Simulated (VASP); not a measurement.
# BaZnAsF: the band gap up a ladder of functionals, part 3 of 5 (continued)

Aim: the band gap of BaZnAsF at many levels of theory on one cell, with the cost of each. LASPH is on for some levels and off for others; the table marks which. The start is a computed cell from the Materials Project.

VASP 6.6.1, plane waves and PAW; the level of theory is named at each step.

So far, least gap on mesh and path (eV): step 2 (bands, level LDA, k 3×3×2) 0.0423; step 3 (bands, level PBEsol, k 3×3×2) 0.122; step 4 (bands, level r2SCAN, k 3×3×2) 0.538.

### Step 6. Bands with SCAN, k 3×3×2

This step: SCAN; plane waves and PAW (Ba_sv, Zn, As, F) (VASP 6.6.1).

SCAN adds the kinetic-energy density; it is numerically more delicate than r2SCAN.

INCAR, as its differences from that of step 5:

```diff
@@ -4,3 +4,3 @@
 EDIFF = 1E-06
-NELM = 150
+NELM = 100
 ISMEAR = 0
@@ -9,3 +9,3 @@
 ALGO = Normal
-METAGGA = MBJ
+METAGGA = SCAN
 LASPH = .TRUE.
```

POSCAR is that of step 5.

KPOINTS is that of step 5.

KPOINTS_OPT is that of step 5.

Command:

```bash
$ mpirun -np 8 vasp_std
```

What it wrote:

```text
[... set-up lines as in an earlier step ...]
 entering main loop
       N       E                     dE             d eps       ncg     rms          rms(c)
DAV:   1     0.467992890701E+03    0.46799E+03   -0.29521E+04   648   0.134E+03
DAV:   2    -0.106020337848E+03   -0.57401E+03   -0.52777E+03   680   0.339E+02
DAV:   3    -0.183264527687E+03   -0.77244E+02   -0.75626E+02   748   0.133E+02
DAV:   4    -0.186549078424E+03   -0.32846E+01   -0.32674E+01   836   0.243E+01
[...]
DAV:  13    -0.169463928529E+03   -0.18332E-04   -0.42169E-05   826   0.367E-02    0.107E-02
DAV:  14    -0.169463935202E+03   -0.66723E-05   -0.50833E-06   824   0.110E-02    0.421E-03
DAV:  15    -0.169463934611E+03    0.59094E-06   -0.16711E-06   698   0.620E-03
   1 F= -.16946393E+03 E0= -.16946393E+03  d E =-.304178E-20
 Start KPOINTS_OPT (optional k-point list driver)
k-point batch [1-6\108]
       N       E                     dE             ncg
DAV:   1     0.110791248719E+04   -0.36019E+03      648
DAV:   2    -0.227660816440E+04   -0.33845E+04      664
DAV:   3    -0.275635222641E+04   -0.47974E+03      754
DAV:   4    -0.278128504983E+04   -0.24933E+02      848
DAV:   5    -0.278188210269E+04   -0.59705E+00      884
DAV:   6    -0.278189430440E+04   -0.12202E-01      856
DAV:   7    -0.278189440161E+04   -0.97208E-04      892
DAV:   8    -0.278189440207E+04   -0.45478E-06      656
[...]
k-point batch [103-108\108]
       N       E                     dE             ncg
DAV:   1     0.933724559985E+03   -0.12346E+05      648
DAV:   2    -0.241541099457E+04   -0.33491E+04      672
DAV:   3    -0.284942469676E+04   -0.43401E+03      762
DAV:   4    -0.287170702522E+04   -0.22282E+02      858
DAV:   5    -0.287219747287E+04   -0.49045E+00      928
DAV:   6    -0.287220585672E+04   -0.83839E-02      850
DAV:   7    -0.287220587921E+04   -0.22489E-04      864
DAV:   8    -0.287220587938E+04   -0.17239E-06      594
```

It took 90 s on 8 MPI ranks; peak memory 1.7 GiB.

OUTCAR, selected parts (step 6):

```text
  Total       -2.4069886     -2.4069886     -2.5447910      0.0000000      0.0000000      0.0000000
  in kB      -21.6845845    -21.6845845    -22.9260475      0.0000000      0.0000000      0.0000000
  external PRESSURE =     -22.0984055 kB  Pullay stress =       0.0000000 kB

 POSITION                                       TOTAL-FORCE (eV/Angst)
 -----------------------------------------------------------------------------------
      0.00000      2.14962      8.03880         0.000000     -0.000000      0.141605
      2.14962      0.00000      1.58289         0.000000      0.000000     -0.141605
      2.14962      2.14962      4.81085         0.000000     -0.000000      0.000000
      0.00000      0.00000      4.81085         0.000000      0.000000      0.000000
      0.00000      2.14962      3.30398         0.000000     -0.000000      0.306247
      2.14962      0.00000      6.31771         0.000000     -0.000000     -0.306247
      2.14962      2.14962      0.00000         0.000000      0.000000      0.000000
      0.00000      0.00000      0.00000         0.000000     -0.000000      0.000000
 -----------------------------------------------------------------------------------
    total drift:                                0.000000      0.000000      0.000000

  FREE ENERGIE OF THE ION-ELECTRON SYSTEM (eV)
  ---------------------------------------------------
  free  energy   TOTEN  =      -169.4639346106 eV

  energy  without entropy=     -169.4639346106  energy(sigma->0) =     -169.46393461

[... 2 parts as in an earlier step ...]

[... 1 further part left out ...]
[key lines of the parts left out:]
E-fermi :   2.7803
```

At this level the cell is under a tension of 2.2 GPa, so at these settings it is away from equilibrium.

Electronic bands along the path, in eV, zero at the valence-band top; v1 is the highest filled band, c1 the lowest empty one:

```csv
point,v4,v3,v2,v1,c1,c2,c3,c4
Γ,-2.09,-0.57,0.00,0.00,0.46,1.79,2.15,2.68
0.45 of the way,-1.77,-1.18,-0.55,-0.18,1.46,2.63,2.85,3.48
X,-1.08,-1.08,-0.88,-0.88,2.06,2.06,3.10,3.10
0.55 of the way,-2.29,-2.29,-1.59,-1.59,2.63,2.63,3.28,3.28
M,-2.42,-2.42,-2.38,-2.38,2.50,2.50,3.12,3.12
0.55 of the way,-2.82,-1.36,-1.12,-0.77,2.82,3.07,3.28,3.57
Γ,-2.09,-0.57,0.00,0.00,0.46,1.79,2.15,2.68
0.55 of the way,-2.08,-0.72,0.00,0.00,0.50,1.83,2.35,2.50
Z,-2.08,-0.83,-0.01,-0.01,0.54,1.91,2.17,2.73
0.45 of the way,-1.75,-1.03,-0.55,-0.20,1.50,2.57,2.84,3.83
R,-1.04,-1.04,-0.87,-0.87,2.13,2.13,3.12,3.12
0.45 of the way,-2.07,-2.07,-1.48,-1.48,2.86,2.86,3.41,3.41
A,-2.41,-2.41,-2.38,-2.38,2.74,2.74,3.18,3.18
0.55 of the way,-2.89,-1.36,-1.05,-0.72,2.91,3.25,3.30,4.08
Z,-2.08,-0.83,-0.01,-0.01,0.54,1.91,2.17,2.73
jump to X,-1.08,-1.08,-0.88,-0.88,2.06,2.06,3.10,3.10
0.55 of the way,-1.06,-1.06,-0.88,-0.88,2.10,2.10,3.12,3.12
R,-1.04,-1.04,-0.87,-0.87,2.13,2.13,3.12,3.12
jump to M,-2.42,-2.42,-2.38,-2.38,2.50,2.50,3.12,3.12
0.45 of the way,-2.40,-2.40,-2.39,-2.39,2.59,2.59,3.15,3.15
A,-2.41,-2.41,-2.38,-2.38,2.74,2.74,3.18,3.18
```

Of the projections kept (Ba, Zn, As, F), the largest for each band there; the rest of the weight can lie on other orbitals:

| point | v4 | v3 | v2 | v1 | c1 | c2 | c3 | c4 |
| --- | --- | --- | --- | --- | --- | --- | --- | --- |
| Γ | As 0.59 | As 0.65 | As 0.76 | As 0.76 | Zn 0.86 | Zn 0.41 | As 0.56 | Ba 0.48 |
| X | As 0.69 | As 0.69 | As 0.68 | As 0.68 | Zn 0.48 | Zn 0.48 | Ba 0.64 | Ba 0.64 |
| M | As 0.62 | As 0.62 | As 0.61 | As 0.61 | Ba 0.44 | Ba 0.44 | Zn 0.41 | Zn 0.41 |
| Γ | As 0.59 | As 0.65 | As 0.76 | As 0.76 | Zn 0.86 | Zn 0.41 | As 0.56 | Ba 0.48 |
| Z | As 0.59 | As 0.70 | As 0.76 | As 0.76 | Zn 0.89 | Zn 0.43 | Ba 0.71 | As 0.52 |
| R | As 0.70 | As 0.70 | As 0.68 | As 0.68 | Zn 0.52 | Zn 0.52 | Ba 0.67 | Ba 0.67 |

The gap is 0.46 eV, direct at Γ. Against LDA that is +0.41 eV; this run took 2.6 times the core time.

### Step 7. Bands with LAK, k 3×3×2

This step: LAK; plane waves and PAW (Ba_sv, Zn, As, F) (VASP 6.6.1).

LAK is a meta-GGA built to open gaps without exact exchange.

INCAR, as its differences from that of step 6:

```diff
@@ -9,3 +9,3 @@
 ALGO = Normal
-METAGGA = SCAN
+METAGGA = LAK
 LASPH = .TRUE.
```

POSCAR is that of step 6.

KPOINTS is that of step 6.

KPOINTS_OPT is that of step 6.

Command:

```bash
$ mpirun -np 8 vasp_std
```

What it wrote:

```text
[... set-up lines as in an earlier step ...]
 entering main loop
       N       E                     dE             d eps       ncg     rms          rms(c)
DAV:   1     0.718015876130E+03    0.71802E+03   -0.28869E+04   648   0.131E+03
DAV:   2     0.161747841136E+03   -0.55627E+03   -0.51109E+03   672   0.331E+02
DAV:   3     0.873544961036E+02   -0.74393E+02   -0.72757E+02   754   0.129E+02
DAV:   4     0.838876284516E+02   -0.34669E+01   -0.34422E+01   900   0.232E+01
[...]
DAV:  15     0.110543176797E+03   -0.25503E-05   -0.22466E-06   664   0.731E-03    0.289E-03
DAV:  16     0.110543175548E+03   -0.12499E-05   -0.18601E-06   614   0.731E-03    0.152E-03
DAV:  17     0.110543176184E+03    0.63637E-06   -0.14002E-07   378   0.192E-03
   1 F= 0.11054318E+03 E0= 0.11054318E+03  d E =-.138384E-33
 Start KPOINTS_OPT (optional k-point list driver)
k-point batch [1-6\108]
       N       E                     dE             ncg
DAV:   1     0.119667204614E+04   -0.27143E+03      648
DAV:   2    -0.220837651637E+04   -0.34050E+04      664
DAV:   3    -0.268757304229E+04   -0.47920E+03      762
DAV:   4    -0.271102547922E+04   -0.23452E+02      832
DAV:   5    -0.271156163974E+04   -0.53616E+00      912
DAV:   6    -0.271157161202E+04   -0.99723E-02      848
DAV:   7    -0.271157165340E+04   -0.41384E-04      912
DAV:   8    -0.271157165374E+04   -0.33947E-06      616
[...]
k-point batch [103-108\108]
       N       E                     dE             ncg
DAV:   1     0.101737887978E+04   -0.12262E+05      648
DAV:   2    -0.234674180840E+04   -0.33641E+04      672
DAV:   3    -0.277867720910E+04   -0.43194E+03      762
DAV:   4    -0.279940236519E+04   -0.20725E+02      834
DAV:   5    -0.279984010538E+04   -0.43774E+00      936
DAV:   6    -0.279984782364E+04   -0.77183E-02      856
DAV:   7    -0.279984784536E+04   -0.21728E-04      864
DAV:   8    -0.279984784555E+04   -0.18955E-06      608
```

It took 93 s on 8 MPI ranks; peak memory 1.7 GiB; 11 min of CPU time.

OUTCAR, selected parts (step 7):

```text
  Total        0.3551557      0.3551557      0.2858167      0.0000000      0.0000000      0.0000000
  in kB        3.1996016      3.1996016      2.5749254      0.0000000      0.0000000      0.0000000
  external PRESSURE =       2.9913762 kB  Pullay stress =       0.0000000 kB

 POSITION                                       TOTAL-FORCE (eV/Angst)
 -----------------------------------------------------------------------------------
      0.00000      2.14962      8.03880         0.000000      0.000000      0.171442
      2.14962      0.00000      1.58289         0.000000     -0.000000     -0.171442
      2.14962      2.14962      4.81085         0.000000      0.000000      0.000000
      0.00000      0.00000      4.81085         0.000000     -0.000000      0.000000
      0.00000      2.14962      3.30398         0.000000     -0.000000      0.151561
      2.14962      0.00000      6.31771         0.000000     -0.000000     -0.151561
      2.14962      2.14962      0.00000        -0.000000      0.000000      0.000000
      0.00000      0.00000      0.00000         0.000000     -0.000000      0.000000
 -----------------------------------------------------------------------------------
    total drift:                                0.000000      0.000000      0.000000

  FREE ENERGIE OF THE ION-ELECTRON SYSTEM (eV)
  ---------------------------------------------------
  free  energy   TOTEN  =       110.5431761840 eV

  energy  without entropy=      110.5431761840  energy(sigma->0) =      110.54317618

[... 2 parts as in an earlier step ...]

[... 1 further part left out ...]
[key lines of the parts left out:]
E-fermi :   3.0260
```

Electronic bands along the path, in eV, zero at the valence-band top; v1 is the highest filled band, c1 the lowest empty one:

| point | v4 | v3 | v2 | v1 | c1 | c2 | c3 | c4 |
| --- | --- | --- | --- | --- | --- | --- | --- | --- |
| Γ | -2.08 | -0.57 | 0.00 | 0.00 | 0.76 | 2.04 | 2.59 | 2.85 |
| 0.45 of the way | -1.77 | -1.15 | -0.55 | -0.18 | 1.76 | 2.97 | 3.01 | 3.62 |
| X | -1.06 | -1.06 | -0.89 | -0.89 | 2.37 | 2.37 | 3.22 | 3.22 |
| 0.55 of the way | -2.25 | -2.25 | -1.58 | -1.58 | 2.82 | 2.82 | 3.51 | 3.51 |
| M | -2.39 | -2.39 | -2.34 | -2.34 | 2.71 | 2.71 | 3.33 | 3.33 |
| 0.55 of the way | -2.78 | -1.32 | -1.10 | -0.77 | 2.94 | 3.27 | 3.55 | 3.75 |
| Γ | -2.08 | -0.57 | 0.00 | 0.00 | 0.76 | 2.04 | 2.59 | 2.85 |
| 0.55 of the way | -2.08 | -0.71 | 0.00 | 0.00 | 0.82 | 2.10 | 2.50 | 2.96 |
| Z | -2.08 | -0.81 | -0.01 | -0.01 | 0.86 | 2.19 | 2.31 | 3.19 |
| 0.45 of the way | -1.75 | -1.00 | -0.55 | -0.20 | 1.82 | 2.87 | 3.01 | 3.93 |
| R | -1.03 | -1.03 | -0.88 | -0.88 | 2.46 | 2.46 | 3.25 | 3.25 |
| 0.45 of the way | -2.03 | -2.03 | -1.47 | -1.47 | 3.09 | 3.09 | 3.60 | 3.60 |
| A | -2.37 | -2.37 | -2.36 | -2.36 | 2.99 | 2.99 | 3.40 | 3.40 |
| 0.55 of the way | -2.84 | -1.32 | -1.03 | -0.73 | 3.06 | 3.53 | 3.57 | 4.24 |
| Z | -2.08 | -0.81 | -0.01 | -0.01 | 0.86 | 2.19 | 2.31 | 3.19 |
| jump to X | -1.06 | -1.06 | -0.89 | -0.89 | 2.37 | 2.37 | 3.22 | 3.22 |
| 0.55 of the way | -1.04 | -1.04 | -0.88 | -0.88 | 2.42 | 2.42 | 3.24 | 3.24 |
| R | -1.03 | -1.03 | -0.88 | -0.88 | 2.46 | 2.46 | 3.25 | 3.25 |
| jump to M | -2.39 | -2.39 | -2.34 | -2.34 | 2.71 | 2.71 | 3.33 | 3.33 |
| 0.45 of the way | -2.38 | -2.38 | -2.35 | -2.35 | 2.82 | 2.82 | 3.36 | 3.36 |
| A | -2.37 | -2.37 | -2.36 | -2.36 | 2.99 | 2.99 | 3.40 | 3.40 |

Of the projections kept (Ba, Zn, As, F), the largest for each band there; the rest of the weight can lie on other orbitals:

```csv
point,v4,v3,v2,v1,c1,c2,c3,c4
Γ,As 0.59,As 0.65,As 0.75,As 0.75,Zn 0.83,Ba 0.41,As 0.55,Ba 0.51
X,As 0.70,As 0.70,As 0.68,As 0.68,Zn 0.47,Zn 0.47,Ba 0.67,Ba 0.67
M,As 0.63,As 0.63,As 0.62,As 0.62,Ba 0.46,Ba 0.46,Zn 0.41,Zn 0.41
Γ,As 0.59,As 0.65,As 0.75,As 0.75,Zn 0.83,Ba 0.41,As 0.55,Ba 0.51
Z,As 0.59,As 0.70,As 0.76,As 0.76,Zn 0.87,Ba 0.41,Ba 0.73,As 0.45
R,As 0.70,As 0.70,As 0.68,As 0.68,Zn 0.51,Zn 0.51,Ba 0.70,Ba 0.70
```

The gap is 0.76 eV, direct at Γ. Against LDA that is +0.72 eV; this run took 2.7 times the core time.

### Getting the failed run to converge

Step 5, named below, is in an earlier part.

The band run in step 5 didn't reach self-consistency in the 150 steps that NELM allowed. Late in its longest cycle it stood at:

```text
DAV: 148     0.121258722438E+04   -0.18440E+02   -0.10463E+02   724   0.568E+01    0.223E+01
DAV: 149     0.122404918691E+04    0.11462E+02   -0.65184E+01   656   0.373E+01    0.220E+01
DAV: 150     0.123117304612E+04    0.71239E+01   -0.62689E+01   666   0.433E+01
```

VASP says so:

```text
|     The electronic self-consistency was not achieved in the given           |
|     number of steps (NELM). The forces and other quantities evaluated       |
|     might not be reliable so examine the results carefully. If you find     |
|     spurious results, we suggest increasing NELM, if you were close to      |
|     convergence or switching to a different ALGO or adjusting the           |
|     density mixing parameters otherwise.                                    |
```

The first run and the new tries:

| run | outcome | wall time |
| --- | --- | --- |
| first run | not converged after 150 cycles | 1.8 min |
| the same settings | not converged after 150 cycles | 7.6 min |
| gentler mixing of the density and more electronic steps | stopped with an error | 8.9 min |
| the data sets Ba_sv_GW + Zn_sv_GW + As_GW + F_GW at 520 eV and more electronic steps | converged after 44 cycles | 7.5 min |

The first run was on 8 MPI ranks of Intel Xeon 6975P-C (Granite Rapids), shared host. The new runs used another build of VASP 6.6.1, on 8 MPI ranks of AMD EPYC (Zen 4) in a virtual machine, shared host. The input that worked differs from the first in these lines:

```diff
-NELM = 150
+NELM = 300
-NBANDS = 54
```

Started by `mpirun -np 8 vasp_std`, it ends with:

```text
DAV:  42     0.122929634342E+04    0.10987E-05   -0.58703E-08   480   0.905E-03    0.587E-04
DAV:  43     0.122929634192E+04   -0.14991E-05   -0.52505E-08   480   0.104E-02    0.653E-04
DAV:  44     0.122929634159E+04   -0.33045E-06   -0.46597E-08   480   0.823E-03
   1 F= 0.12292963E+04 E0= 0.12292963E+04  d E =-.668658-172
```

Among its results: gap 1.289 eV. The run that converged has the data sets Ba_sv_GW, Zn_sv_GW, As_GW and F_GW in place of Ba_sv, Zn, As and F. Gentler mixing on the first data sets didn't help. The new run's energies have another zero than those of runs on the first data sets.

(Continued in part 4 of 5.)

[Lines on the potential files, build, host, timing and source positions are cut from VASP's logs without a mark.]

[Logs are printed without paths, hosts, clocks, repeated set-up lines and the standing remarks that a program may print on its own settings, such as how far it seeks lower states.]

[Hosts, paths, dates, database ids (printed as entryN), source tags and the programs' standing remarks are cut or masked in the printed files.]

[In band tables of VASP the shares of atoms and orbitals are scaled to a sum of 1 inside the atoms' spheres.]
